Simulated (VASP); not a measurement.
# BN (Qingsongite): GW quasiparticle gap, part 8 of 8

Wanted: how far GW moves the Kohn-Sham levels of BN (Qingsongite). The cell is of the zinc-blende type, one of the forms listed for this formula. The start is a cell from a database of measured crystal structures.

VASP 6.6.1, plane waves and PAW; the level of theory is named at each step.

So far, quasiparticle gap on the mesh (eV): step 3 (evGW0, evGW0 on PBE) 6.29; step 4 (evGW, evGW on PBE) 6.66; step 5 (QPGW0, QPGW0 on PBE) 6.60. Also gap on the k-mesh (eV): step 2 (empty bands, functional PBE) 4.46; step 6 (orbitals for another starting point, PBE) 4.46; step 7 (another starting point, HSE06) 5.80.

### 9. G0W0

This step: G0W0 on HSE06; plane waves and PAW (N_GW, B_GW) (VASP 6.6.1).

One pass of GW corrects the levels to first order, with G and W from the starting orbitals.

The input, INCAR:

```
SYSTEM = BN
PREC = Accurate
ENCUT = 450
ISMEAR = 0
SIGMA = 0.01
LREAL = .FALSE.
LHFCALC = .TRUE.
AEXX = 0.25
GGA = PE
HFSCREEN = 0.2
LASPH = .TRUE.
NBANDS = 80
PRECFOCK = Fast
ALGO = EVGW0
NELMGW = 1
ENCUTGW = 200
NOMEGA = 64
NBANDSGW = 16
LWAVE = .FALSE.
LCHARG = .FALSE.
```

The input, POSCAR:

```
BN
1.0
    0.0000000000      1.8075000000      1.8075000000
    1.8075000000      0.0000000000      1.8075000000
    1.8075000000      1.8075000000      0.0000000000
N B
1 1
Direct
    0.7500000000      0.7500000000      0.7500000000
    0.0000000000      0.0000000000      0.0000000000
```

The input, KPOINTS:

```
Automatic mesh
0
Gamma
6 6 6
0 0 0
```

PAW data sets: N_GW and B_GW (PBE family, release 64).

The WAVECAR or CHGCAR of an earlier step is read.

The run is started by

```console
> mpirun -np 8 vasp_std
```

Log:

```text
[banner, memory and clock lines left out]
running    8 mpi-ranks, on    1 nodes
 distrk:  each k-point on    8 cores,    1 groups
 distr:  one band on    1 cores,    8 groups

 POSCAR found type information on POSCAR N B
 POSCAR found :  2 types and       2 ions
 [... a notice as in an earlier step ...]

 [... a notice as in an earlier step ...]

 LDA part: xc-table for (Slater+PW92), standard interpolation
 found WAVECAR, reading the header
 POSCAR, INCAR and KPOINTS ok, starting setup
 FFT: planning ... GRIDC
 FFT: planning ... GRID_SOFT
 FFT: planning ... GRID
 reading WAVECAR
 the WAVECAR file was read successfully
 initial charge from wavefunction
 available memory per node:     48.41 GB, setting MAXMEM to     49567

 The Fermi energy was updated, please check that it is located mid-gap
 values below the HOMO (VB) or above the LUMO (CB) will cause erroneous energies
 E-fermi :   9.4899

 calculate exact exchange contribution
 the WAVEDER file was read successfully
energies w=
    0.000    0.000    0.939    0.000    1.876    0.000    2.808    0.000
    3.734    0.000    4.653    0.000    5.562    0.000    6.461    0.000
    7.348    0.000    8.224    0.000    9.087    0.000    9.938    0.000
   10.778    0.000   11.607    0.000   12.425    0.000   13.233    0.000
   14.033    0.000   14.826    0.000   15.613    0.000   16.396    0.000
   17.175    0.000   17.954    0.000   18.732    0.000   19.514    0.000
   20.299    0.000   21.090    0.000   21.890    0.000   22.701    0.000
   23.525    0.000   24.364    0.000   25.223    0.000   26.104    0.000
   27.009    0.000   27.945    0.000   28.914    0.000   29.921    0.000
   30.973    0.000   32.074    0.000   33.233    0.000   34.456    0.000
   35.754    0.000   37.137    0.000   38.619    0.000   40.213    0.000
   41.938    0.000   43.816    0.000   45.872    0.000   48.138    0.000
   50.653    0.000   53.466    0.000   56.640    0.000   60.252    0.000
   64.407    0.000   69.241    0.000   74.942    0.000   81.767    0.000
   90.088    0.000  100.454    0.000  113.718    0.000  131.278    0.000
  155.592    0.000  191.424    0.000  249.372    0.000  358.752    0.000
 responsefunction array rank=      88
 LDA part: xc-table for (Slater+PW92), standard interpolation

 min. memory requirement per mpi rank     76.1 MB, per node    608.9 MB

 allocating   8 responsefunctions rank=    88
 shmem allocating  64 responsefunctions rank=    88
 response function shared by NCSHMEM nodes    1
 Doing            8  frequencies on each core in blocks of           64
NQ=   1    0.0000    0.0000    0.0000,
|.........|.........|.........|.........|.........|.........|.........|.........
 performed        172000 updates of chi_q(r,r)
 total number of BLAS operations          5.82 Gflops
NQ=   2    0.1667    0.0000    0.0000,
|.........|.........|.........|.........|.........|.........|.........|.........
 performed        518000 updates of chi_q(r,r)
 total number of BLAS operations         17.53 Gflops
NQ=   3    0.3333    0.0000    0.0000,
|.........|.........|.........|.........|.........|.........|.........|.........
 performed        864000 updates of chi_q(r,r)
 total number of BLAS operations         32.70 Gflops
NQ=   4    0.5000    0.0000    0.0000,
|.........|.........|.........|.........|.........|.........|.........|.........
 performed       1148000 updates of chi_q(r,r)
 total number of BLAS operations         45.87 Gflops
NQ=   5    0.1667    0.1667    0.0000,
|.........|.........|.........|.........|.........|.........|.........|.........
 performed       1494000 updates of chi_q(r,r)
 total number of BLAS operations         60.23 Gflops
NQ=   6    0.3333    0.1667    0.0000,
|.........|.........|.........|.........|.........|.........|.........|.........
 performed       2060000 updates of chi_q(r,r)
 total number of BLAS operations         85.73 Gflops
NQ=   7    0.5000    0.1667    0.0000,
|.........|.........|.........|.........|.........|.........|.........|.........
 performed       2626000 updates of chi_q(r,r)
 total number of BLAS operations        113.30 Gflops
NQ=   8   -0.3333    0.1667    0.0000,
|.........|.........|.........|.........|.........|.........|.........|.........
 performed       3192000 updates of chi_q(r,r)
 total number of BLAS operations        140.88 Gflops
NQ=   9   -0.1667    0.1667    0.0000,
|.........|.........|.........|.........|.........|.........|.........|.........
 performed       3676000 updates of chi_q(r,r)
 total number of BLAS operations        160.42 Gflops
NQ=  10    0.3333    0.3333    0.0000,
|.........|.........|.........|.........|.........|.........|.........|.........
 performed       4022000 updates of chi_q(r,r)
 total number of BLAS operations        176.42 Gflops
NQ=  11    0.5000    0.3333    0.0000,
|.........|.........|.........|.........|.........|.........|.........|.........
 performed       4588000 updates of chi_q(r,r)
 total number of BLAS operations        202.60 Gflops
NQ=  12   -0.3333    0.3333    0.0000,
|.........|.........|.........|.........|.........|.........|.........|.........
 performed       5072000 updates of chi_q(r,r)
 total number of BLAS operations        228.04 Gflops
NQ=  13    0.5000    0.5000    0.0000,
|.........|.........|.........|.........|.........|.........|.........|.........
 performed       5321000 updates of chi_q(r,r)
 total number of BLAS operations        240.79 Gflops
NQ=  14    0.5000    0.3333    0.1667,
|.........|.........|.........|.........|.........|.........|.........|.........
 performed       5964000 updates of chi_q(r,r)
 total number of BLAS operations        270.52 Gflops
NQ=  15   -0.3333    0.3333    0.1667,
|.........|.........|.........|.........|.........|.........|.........|.........
 performed       6566000 updates of chi_q(r,r)
 total number of BLAS operations        298.35 Gflops
NQ=  16   -0.3333    0.5000    0.1667,
|.........|.........|.........|.........|.........|.........|.........|.........
 performed       7053000 updates of chi_q(r,r)
 total number of BLAS operations        320.86 Gflops
 resolving degeneracies of screened two electron integrals

 calculate QP shifts <psi_nk| G(iteration)W_0 |psi_nk>: iteration 1
 entering main loop
```

Wall time 15 s (8 MPI ranks of Intel Xeon 6975P-C (Granite Rapids), shared host); peak memory 1.8 GiB.

Parts of OUTCAR (step 9):

```text
   NELECT =       8.0000    total number of electrons

 E-fermi :   9.4899

 QP shifts <psi_nk| G(iteration)W_0 |psi_nk>: iteration 1
 for sc-GW calculations column KS-energies equals QP-energies in previous step
 and V_xc(KS)=  KS-energies - (<T + V_ion + V_H > + <T+V_H+V_ion>^1  + <V_x>^1)
 k-point   1 :       0.0000    0.0000    0.0000
  band No.  KS-energies  QP-energies   sigma(KS)   V_xc(KS)     V^pw_x(r,r')   Z            occupation Imag(sigma)
      1     -15.5211     -15.6972     -18.4984     -18.2772     -26.5531       0.7962       2.0000       1.3013
      2       6.5878       6.2095     -19.5404     -19.0917     -21.9426       0.8431       2.0000       0.0616
      3       6.5878       6.2095     -19.5404     -19.0917     -21.9426       0.8431       2.0000       0.0616
      4       6.5878       6.2095     -19.5404     -19.0917     -21.9426       0.8431       2.0000       0.0616
      5      17.1709      17.8320     -12.0163     -12.7927      -6.9294       0.8516       0.0000      -0.0779
      6      17.1709      17.8320     -12.0163     -12.7927      -6.9294       0.8516       0.0000      -0.0779
      7      17.1709      17.8320     -12.0163     -12.7927      -6.9294       0.8516       0.0000      -0.0779
      8      18.7372      19.2025     -13.7747     -14.3317      -8.2242       0.8355       0.0000      -0.0945
    ...

 k-point   2 :       0.1667    0.0000    0.0000
  band No.  KS-energies  QP-energies   sigma(KS)   V_xc(KS)     V^pw_x(r,r')   Z            occupation Imag(sigma)
      1     -14.8004     -14.9565     -18.5387     -18.3425     -26.4734       0.7955       2.0000       1.2091
      2       3.3256       2.8300     -18.6566     -18.0622     -21.5803       0.8336       2.0000       0.0729
      3       5.9219       5.5210     -19.2673     -18.7914     -21.7535       0.8426       2.0000       0.0630
      4       5.9219       5.5210     -19.2673     -18.7914     -21.7535       0.8426       2.0000       0.0630
      5      17.6641      18.2165     -12.6401     -13.2913      -7.4666       0.8483       0.0000      -0.0819
      6      18.1510      18.8282     -12.2545     -13.0538      -6.9960       0.8473       0.0000      -0.0826
      7      18.1510      18.8282     -12.2545     -13.0538      -6.9960       0.8473       0.0000      -0.0826
      8      20.8202      21.4235     -13.9824     -14.7124      -8.1474       0.8265       0.0000      -0.1066
    ...

[... 8 parts as in an earlier step ...]

[... 8 further parts left out ...]
```

Numbers from this step:

| Item | Value |
| --- | --- |
| quasiparticle gap on the mesh | 6.554 eV |
| smallest direct quasiparticle gap on the mesh | 11.62 eV |
| gap of the starting orbitals on the mesh | 5.804 eV |

GW takes the gap from 5.804 to 6.554 eV. That is +503 meV against the one-shot pass on PBE. The value holds for 80 bands, ENCUTGW = 200 eV and this mesh, and isn't shown to be converged in them.

### 10. Summary

This step: GW series: evGW0 on PBE, evGW on PBE, QPGW0 on PBE, G0W0 on HSE06; plane waves and PAW (VASP 6.6.1).

This step runs nothing: it gathers the runs above.

Cost is wall time times ranks on a shared host, with the step that makes the empty bands. GW runs:

```csv
level,bands,ENCUTGW (eV),NOMEGA,k mesh,starting gap (eV),quasiparticle gap (eV),direct gap (eV),cost (core minutes)
evGW0 on PBE,80,200,64,6x6x6,4.458,6.292,11.35,6.35
evGW on PBE,80,200,64,6x6x6,4.458,6.658,11.78,6.61
QPGW0 on PBE,80,200,64,6x6x6,4.458,6.596,11.69,34.09
G0W0 on HSE06,80,200,64,6x6x6,5.804,6.554,11.62,7.65
```

### 11. Summary of results

```json
{
  "evGW0 on PBE, 80 bands, ENCUTGW 200 eV, NOMEGA 64, mesh 6×6×6": "4.458 → 6.292 eV",
  "evGW on PBE, 80 bands, ENCUTGW 200 eV, NOMEGA 64, mesh 6×6×6": "4.458 → 6.658 eV",
  "QPGW0 on PBE, 80 bands, ENCUTGW 200 eV, NOMEGA 64, mesh 6×6×6": "4.458 → 6.596 eV",
  "G0W0 on HSE06, 80 bands, ENCUTGW 200 eV, NOMEGA 64, mesh 6×6×6": "5.804 → 6.554 eV"
}
```

**Reading.** evGW0 gives a quasiparticle gap of 6.292 eV on the mesh, 1.83 eV over the PBE gap on the same mesh. Over the final values of the levels run here the gap spans 6.29 to 6.66 eV. In evGW0 the first pass, which is the one-shot result, gives 6.051 eV and pass 4 gives 6.292 eV; the last pass changed the gap by +4 meV, so the loop is converged. In evGW the first pass, which is the one-shot result, gives 6.051 eV and pass 4 gives 6.658 eV; the last pass changed the gap by +30 meV, so more passes would move it further. In QPGW0 the first pass gives 6.039 eV and pass 4 gives 6.596 eV; the last pass changed the gap by +78 meV, so more passes would move it further. One-shot gaps: 6.051 eV from PBE and 6.554 eV from HSE06. The starting gaps span 1.35 eV and the one-shot gaps 0.50 eV. Bands, response cutoff and mesh weren't tested for convergence, and band edges off the mesh aren't seen. Not tabulated here, as repeats of values shown or as unfit to read for their mesh, reference level or band range: eps2 curves (empty bands); eps1 curves and static values (empty bands); gaps (empty bands).

### Correction: the frequency grid was too coarse

The main run discussed here is from an earlier part, so its input isn't shown above.

VASP gave no warning about it, but the frequency grid of the run of evGW0 on PBE for BN with 80 bands and a gap of 6.292 eV is coarse. With NOMEGA = 64 and the range left to VASP, the grid reaches 335 eV, and near 10 eV its points lie 0.78 eV apart. Unless CSHIFT is set, fewer frequencies also mean a wider broadening of the response, and a wide broadening shifts the quasiparticle levels.

The cure is more frequencies, with the end of the grid's dense part (OMEGAMAX) set by hand. CSHIFT is fixed as well, or the broadening would change with every grid. After a fresh ground state and empty bands, the GW step runs with these changes:

```diff
-NOMEGA = 64
+NOMEGA = 384
+MAXMEM = 1400
+OMEGAMAX = 30
+CSHIFT = 0.2
```

MAXMEM only caps each rank's memory. All runs of the test:

| run | NOMEGA | OMEGAMAX (eV) | CSHIFT (eV) | spacing near 10 eV (eV) | gap (eV) | wall time |
| --- | --- | --- | --- | --- | --- | --- |
| first run | 64 | default | default | 0.78 | 6.292 | 46 s |
| the same again | 64 | default | default | 0.78 | 6.292 | 2.4 min |
| test | 192 | 30 | 0.4 | 0.30 | 6.287 | 2.7 min |
| test | 192 | 30 | 0.2 | 0.30 | 6.276 | 2.6 min |
| rerun | 384 | 30 | 0.2 | 0.15 | 6.277 | 3.1 min |

Doubling the grid from 192 to 384 points moves the gap by 1 meV. Halving the broadening from 0.4 to 0.2 eV moves it by 11 meV. The rerun is thus converged in the frequency integration to about 0.02 eV. The first run was on 8 MPI ranks of Intel Xeon 6975P-C (Granite Rapids), shared host. The new runs used another build of VASP 6.6.1, on 8 MPI ranks of AMD EPYC (Zen 4) in a virtual machine, shared host.

Each of these GW runs was repeated in this way:

| run | first gap (eV) | rerun (eV) | change (eV) | direct gap (eV) | NOMEGA | last doubling (eV) | wall time, on various hosts |
| --- | --- | --- | --- | --- | --- | --- | --- |
| evGW0 on PBE | 6.292 | 6.277 | -0.016 | 11.348 → 11.333 | 64 → 384 | +0.001 | 46 s (8 ranks) → 3.1 min (8 ranks) |
| evGW on PBE | 6.658 | 6.653 | -0.005 | 11.776 → 11.770 | 64 → 384 | 0.000 | 48 s (8 ranks) → 2.1 min (8 ranks) |
| QPGW0 on PBE | 6.596 | 6.563 | -0.032 | 11.690 → 11.663 | 64 → 768 | +0.004 | 4.2 min (8 ranks) → 8.6 min (8 ranks) |
| G0W0 on HSE06 (step 9) | 6.554 | 6.547 | -0.007 | 11.623 → 11.618 | 64 → 384 | +0.002 | 15 s (8 ranks) → 49 s (8 ranks) |

The gaps move by -0.032 to -0.005 eV. The reruns' values replace the first ones, but for the doubts below. Anything else that rests on VASP's first quasiparticle levels still carries the first grid's error. The reruns keep the bands, response cutoff and k mesh of the first, so they say nothing about convergence in those.

- EvGW on PBE. The last of its 4 passes still moves the gap by 0.03 eV, so it hasn't reached self-consistency.
- QPGW0 on PBE. Iterated levels are sensitive to grid and broadening: over the finer runs of its series the gap ranges from 6.54 to 6.57 eV and the direct gap from 11.66 to 11.67 eV, so the rerun's is at least that uncertain. The last of its 4 passes still moves the gap by 0.08 eV, so it hasn't reached self-consistency.

[Lines on the potential files, build, host, timing and source positions are cut from VASP's logs without a mark.]

[Logs are printed without paths, hosts, clocks, repeated set-up lines and the standing remarks that a program may print on its own settings, such as how far it seeks lower states.]

[Hosts, paths, dates, database ids (printed as entryN), source tags and the programs' standing remarks are cut or masked in the printed files.]

[Pressures printed for these runs are not shown converged in the cutoff: they can be off by several GPa and have the wrong sign.]
